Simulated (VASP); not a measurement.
# BP (F-43m) in VASP: dielectric tensor with r2SCAN

Aim: the dielectric tensor of BP with r2SCAN.

Everything below comes from runs of VASP 6.6.1. Logs are shortened: lines on timing, memory, paths and dates and some standing lists are left out, and cuts for length are marked.

## Step 1: The cell of the first run

It takes space group F-43m (No. 216, cubic). Conventional cell: a = 4.537 Å, b = 4.537 Å, c = 4.537 Å, α = 90.00°, β = 90.00°, γ = 90.00°. Within 2.6 Å of B (site symmetry -43m) lie 4 P at 1.96 Å. P (site symmetry -43m) has 4 B at 1.96 Å within 2.6 Å.

## Step 2: Dielectric tensor, r2SCAN

File INCAR:

```
PREC = Accurate
ENCUT = 520
EDIFF = 1E-8
ISMEAR = 0
SIGMA = 0.01
LREAL = False
LASPH = True
NELM = 80
ALGO = Normal
ISIF = 2
LWAVE = False
LCHARG = False
METAGGA = R2SCAN
LMIXTAU = True
LCALCEPS = True
```

File KPOINTS:

```
Automatic mesh
0
Gamma
  8 8 8
```

File POSCAR:

```
BP
1.0
    0.0000000000      2.2683154741      2.2683154741
    2.2683154741      0.0000000000      2.2683154741
    2.2683154741      2.2683154741      0.0000000000
B P
1 1
Direct
    0.0000000000      0.0000000000      0.0000000000
    0.2500000000      0.2500000000      0.2500000000
```

Potentials or basis: VASP PAW PBE potentials, release 64 (B, P).

Launch:

```
cat potpaw_PBE.64/B/POTCAR potpaw_PBE.64/P/POTCAR > POTCAR
mpirun -np 1 vasp_std > vasp.out
```

OUTCAR:

```text
PREC = Accurate
   ENCUT = 520
   EDIFF = 1E-8
   ISMEAR = 0
   LREAL = False
   LASPH = True
   NELM = 80
   ISIF = 2
   METAGGA = R2SCAN

 ion  position               nearest neighbor table
   1  0.000  0.000  0.000-   2 1.96   2 1.96   2 1.96   2 1.96
   2  0.250  0.250  0.250-   1 1.96   1 1.96   1 1.96   1 1.96

  LATTYP: Found a face centered cubic cell.
 ALAT       =     4.5366309482

  Lattice vectors:

 A1 = (   0.0000000000,   2.2683154741,   2.2683154741)
 A2 = (   2.2683154741,   0.0000000000,   2.2683154741)
 A3 = (   2.2683154741,   2.2683154741,   0.0000000000)

Analysis of symmetry for initial positions (statically):
=====================================================================
 Subroutine PRICEL returns:
 Original cell was already a primitive cell.

 Routine SETGRP: Setting up the symmetry group for a
 face centered cubic supercell.

 Subroutine GETGRP returns: Found 24 space group operations
 (whereof 24 operations were pure point group operations)
 out of a pool of 48 trial point group operations.

The static configuration has the point symmetry T_d .

Analysis of symmetry for dynamics (positions and initial velocities):
=====================================================================
 Subroutine PRICEL returns:
 Original cell was already a primitive cell.

 Routine SETGRP: Setting up the symmetry group for a
 face centered cubic supercell.

 Subroutine GETGRP returns: Found 24 space group operations
 (whereof 24 operations were pure point group operations)
 out of a pool of 48 trial point group operations.

The dynamic configuration has the point symmetry T_d .

 Subroutine INISYM returns: Found 24 space group operations
 (whereof 24 operations are pure point group operations),
 and found     1 'primitive' translations

----------------------------------------------------------------------------------------

                                     Primitive cell

  volume of cell :      23.3421

  direct lattice vectors                    reciprocal lattice vectors
     0.000000000  2.268315474  2.268315474    -0.220427893  0.220427893  0.220427893
     2.268315474  0.000000000  2.268315474     0.220427893 -0.220427893  0.220427893
     2.268315474  2.268315474  0.000000000     0.220427893  0.220427893 -0.220427893

  length of vectors
     3.207882507  3.207882507  3.207882507     0.381792310  0.381792310  0.381792310

  position of ions in fractional coordinates (direct lattice)
     0.000000000  0.000000000  0.000000000
     0.250000000  0.250000000  0.250000000

  ion indices of the primitive-cell ions
   primitive index   ion index
                 1           1
                 2           2

----------------------------------------------------------------------------------------

 KPOINTS: Automatic mesh

Automatic generation of k-mesh.
 Grid dimensions read from file:
 generate k-points for:    8    8    8

 Generating k-lattice:

  Cartesian coordinates                     Fractional coordinates (reciprocal lattice)
    -0.027553487  0.027553487  0.027553487     0.125000000  0.000000000  0.000000000
     0.027553487 -0.027553487  0.027553487     0.000000000  0.125000000  0.000000000
     0.027553487  0.027553487 -0.027553487     0.000000000  0.000000000  0.125000000

  Length of vectors
     0.047724039  0.047724039  0.047724039

  Shift w.r.t. Gamma in fractional coordinates (k-lattice)
     0.000000000  0.000000000  0.000000000

 Subroutine IBZKPT returns following result:
 ===========================================

 Found     29 irreducible k-points:

 Following reciprocal coordinates:
            Coordinates               Weight
  0.000000  0.000000  0.000000      1.000000
  0.125000  0.000000  0.000000      8.000000
  0.250000  0.000000  0.000000      8.000000
  0.375000  0.000000  0.000000      8.000000
  0.500000  0.000000  0.000000      4.000000
  0.125000  0.125000  0.000000      6.000000
[... 16 lines left out ...]
  0.500000  0.250000  0.125000     48.000000
 -0.375000  0.250000  0.125000     24.000000
 [... further k-points ...]
   k-points           NKPTS =     29   k-points in BZ     NKDIM =     29   number of bands    NBANDS=      8
   number of dos      NEDOS =    301   number of ions     NIONS =      2
   total plane-waves  NPLWV =  13824
   dimension x,y,z NGX =    24 NGY =   24 NGZ =   24
   dimension x,y,z NGXF=    48 NGYF=   48 NGZF=   48
   ions per type =               1   1
   NGX,Y,Z   is equivalent  to a cutoff of  12.44, 12.44, 12.44 a.u.
   NGXF,Y,Z  is equivalent  to a cutoff of  24.88, 24.88, 24.88 a.u.
 SYSTEM =  unknown system
   PREC   = accura    normal or accurate (medium, high low for compatibility)
   ISTART =      0    job   : 0-new  1-cont  2-samecut
   ICHARG =      2    charge: 1-file 2-atom 10-const
   ISPIN  =      1    spin polarized calculation?
   LNONCOLLINEAR =      F non collinear calculations
   LSORBIT =      F    spin-orbit coupling
   LASPH  =      T    aspherical Exc in radial PAW
   ENCUT  =  520.0 eV  38.22 Ry    6.18 a.u.   5.96  5.96  5.96*2*pi/ulx,y,z
   NELM   =     80;   NELMIN=  2; NELMDL= -5     # of ELM steps
   EDIFF  = 0.1E-07   stopping-criterion for ELM
   LREAL  =      F    real-space projection
   EDIFFG = 0.1E-06   stopping-criterion for IOM
   NSW    =      0    number of steps for IOM
   IBRION =     -1    ionic relax: 0-MD 1-quasi-New 2-CG
   NFREE  =      0    steps in history (QN), initial steepest desc. (CG)
   ISIF   =      2    stress and relaxation
   ISYM   =      2    0-nonsym 1-usesym 2-fastsym
   POTIM  = 0.5000    time-step for ionic-motion
   TEBEG  =    0.0;   TEEND  =   0.0 temperature during run
   PSTRESS=    0.0 pullay stress
   NELECT =       8.0000    total number of electrons
   NUPDOWN=      -1.0000    fix difference up-down
   EMIN   =  10.00;   EMAX   =-10.00  energy-range for DOS
   EFERMI =   0.00;   METHOD = LEGACY
   ISMEAR =     0;   SIGMA  =   0.01  broadening in eV -4-tet -1-fermi 0-gaus
   EFERMI_NEDOS =   21; number of points for ismear=-14 and -15
   IALGO  =     38    algorithm
   IMIX   =      4    mixing-type and parameters
     AMIX     =   0.40;   BMIX     =  1.00
     AMIX_MAG =   1.60;   BMIX_MAG =  1.00
  volume/ion in A,a.u.               =      11.67        78.76
  Fermi-wavevector in a.u.,A,eV,Ry     =   1.145666  2.164995 17.858336  1.312551
  Thomas-Fermi vector in A             =   2.282354
   LORBIT       =      0    0 simple, 1 ext, 2 COOP (PROOUT), +10 PAW based schemes
   METAGGA = R2SCAN    functional components
   LHFCALC =     F    Hartree Fock is set to
   AEXX    =    0.0000 exact exchange contribution
   IVDW    =     0    specifies the selected vdW correction
   LEPSILON=     F    determine dielectric tensor
   LRPA    =     F    only Hartree local field effects (RPA)
   LRPA       =     F
 non-spin polarized calculation
 Gauss-broadening in eV      SIGMA  =   0.01
  energy-cutoff  :      520.00
  volume of cell :       23.34
 maximum number of plane-waves:       638
   NGX = 11   NGY = 11   NGZ = 11

 number of electron       8.0000000 magnetization

 Free energy of the ion-electron system (eV)
  ---------------------------------------------------
  ext. energy  EPLUGINS =         0.00000000
  ---------------------------------------------------
  free energy    TOTEN  =       -17.30956970 eV

  energy without entropy =      -17.30956970  energy(sigma->0) =      -17.30956970

 E-fermi :   7.4537     XC(G=0): -11.5046

 val. band max:        7.4008759951   @ k =   0.0000   0.0000   0.0000
 cond. band min:   10000.0000000000   @ k =   0.0000   0.0000   0.0000
 fundamental gap:   9992.5991240049
 Fermi energy:         7.4537477155

 k-point     1 :       0.0000    0.0000    0.0000
  band No.  band energies     occupation
      1      -8.8673      2.00000
      2       7.4004      2.00000
      3       7.4005      2.00000
      4       7.4009      2.00000
      5   10000.0000      0.00000
      6   10000.0000      0.00000
      7   10000.0000      0.00000
      8   10000.0000      0.00000
[... 243 lines left out ...]
 k-point    24 :      -0.3750    0.2500    0.1250
  band No.  band energies     occupation
      1      -4.6692      2.00000
      2      -1.5139      2.00000
      3       2.6341      2.00000
      4       4.1178      2.00000
      5   10000.0000      0.00000
      6   10000.0000      0.00000
      7   10000.0000      0.00000
      8   10000.0000      0.00000

 [... further k-points ...]

------------------------ aborting loop because EDIFF is reached ----------------------------------------

            Ionic dipole moment: p[ion]=(     5.67079     5.67079     5.67079 ) |e| Angst

 Total electronic dipole moment: p[elc]=(     0.00115     0.00115     0.01099 ) |e| Angst

 MACROSCOPIC STATIC DIELECTRIC TENSOR (including local field effects)
 ------------------------------------------------------
           8.632895     0.000000     0.000000
           0.000000     8.632895    -0.000000
          -0.000000     0.000000     8.632895
 ------------------------------------------------------

 PIEZOELECTRIC TENSOR (including local field effects) (e Angst)
          XX          YY          ZZ          XY          YZ          ZX
  --------------------------------------------------------------------------------
  x     0.00000     0.00000     0.00000    -0.00000     0.09509     0.00000
  y    -0.00000     0.00000    -0.00000     0.00000     0.00000     0.09509
  z    -0.00000    -0.00000     0.00000     0.09509     0.00000    -0.00000

 PIEZOELECTRIC TENSOR (including local field effects) (C/m^2)
          XX          YY          ZZ          XY          YZ          ZX
  --------------------------------------------------------------------------------
  x     0.00000     0.00000     0.00000    -0.00000     0.06527     0.00000
  y    -0.00000     0.00000    -0.00000     0.00000     0.00000     0.06527
  z    -0.00000    -0.00000     0.00000     0.06527     0.00000    -0.00000

 BORN EFFECTIVE CHARGES (including local field effects) (in |e|, cummulative output)
 ---------------------------------------------------------------------------------
 ion    1
    1    -0.44267     0.00000    -0.00000
    2     0.00000    -0.44267     0.00000
    3    -0.00000     0.00000    -0.44267
 ion    2
    1     0.44267     0.00000     0.00000
    2     0.00000     0.44267    -0.00000
    3    -0.00000     0.00000     0.44267

  FORCE on cell =-STRESS in cart. coord.  units (eV):
  Direction    XX          YY          ZZ          XY          YZ          ZX
  --------------------------------------------------------------------------------------
  -------------------------------------------------------------------------------------
  Total       -0.0730406     -0.0730406     -0.0730406      0.0000000      0.0000000     -0.0000000
  in kB       -5.0134239     -5.0134239     -5.0134239      0.0000000      0.0000000     -0.0000000
  external PRESSURE =      -5.0134239 kB  Pullay stress =       0.0000000 kB

 VOLUME and BASIS-vectors are now :
 -----------------------------------------------------------------------------
  energy-cutoff  :      520.00
  volume of cell :       23.34
      direct lattice vectors                 reciprocal lattice vectors
     0.000000000  2.268315474  2.268315474    -0.220427893  0.220427893  0.220427893
     2.268315474  0.000000000  2.268315474     0.220427893 -0.220427893  0.220427893
     2.268315474  2.268315474  0.000000000     0.220427893  0.220427893 -0.220427893

 POSITION                                       TOTAL-FORCE (eV/Angst)
 -----------------------------------------------------------------------------------
      0.00000      0.00000      0.00000         0.000000      0.000000      0.000000
      1.13416      1.13416      1.13416        -0.000000     -0.000000     -0.000000
 -----------------------------------------------------------------------------------
    total drift:                                0.000000      0.000000      0.000000

  FREE ENERGIE OF THE ION-ELECTRON SYSTEM (eV)
  ---------------------------------------------------
  free  energy   TOTEN  =       -17.3095697001 eV

  energy  without entropy=      -17.3095697001  energy(sigma->0) =      -17.30956970
```

It took 33 min on 1 thread of AMD EPYC 7R43 (Zen 3), shared host; peak memory 0.21 GiB.

What came out:

```yaml
Band_gap_on_the_k_mesh: 1.48 eV, indirect (least direct gap 3.64 eV)
Electronic_dielectric_tensor_diagonal: 8.63
Born_charges_mean_of_the_diagonal: B -0.44; P +0.44 e
```

Electronic dielectric tensor:
```
8.63 0.00 0.00
0.00 8.63 0.00
0.00 0.00 8.63
```

Born effective charge tensors (e):
atom 1, B
```
-0.44  0.00  0.00
 0.00 -0.44  0.00
 0.00  0.00 -0.44
```
atom 2, P
```
0.44 0.00 0.00
0.00 0.44 0.00
0.00 0.00 0.44
```

Dipole moments of the cell (e·Å, modulo the quantum; the electronic one includes what the last applied field induces): ionic 5.671, 5.671, 5.671; electronic 0.001, 0.001, 0.011

Caveat: the PAW data sets were made with another functional, which shifts forces and pressure a little. A k mesh can miss the band edges.

Where the log of VASP gives a gap of about 10000 eV, its empty bands hold a placeholder energy. The results here don't use that gap.

A second look at the settings:

The output of the VASP run above holds a warning:

```
One or more components of EFIELD_PEAD are too large for comfort. In
all probability, you are too near to the onset of Zener tunneling.
Possible SOLUTIONS:
) Choose a smaller electric field.
) Use a less dense grid of k-points.
```

The finite field is too strong for this gap and k mesh. Near the onset of Zener tunnelling the polarised state is no longer stable, and the response needn't be linear. A weaker field also needs a tight EDIFF, as the signal shrinks with it.

The run was repeated with this line in the INCAR, and nothing else changed:

```
EFIELD_PEAD = 0.002 0.002 0.002
```

The warning no longer appears.

|  | first run | second run |
| --- | --- | --- |
| electronic dielectric constant, mean of the diagonal | 8.63 | 8.54 |
| largest Born charge in size, mean of the diagonal (e) | 0.44 | 0.44 |

With the change the dielectric constant falls by 0.09 (1.0 %). The weaker field's signal is nearer the noise of the electronic convergence, so the difference is a guide to the uncertainty rather than a correction.

Both runs used VASP 6.6.1, the later one in a build with local bug fixes that don't change this comparison. The second took 8.0 min on one core of an Intel Xeon Platinum 8375C, on a shared host.
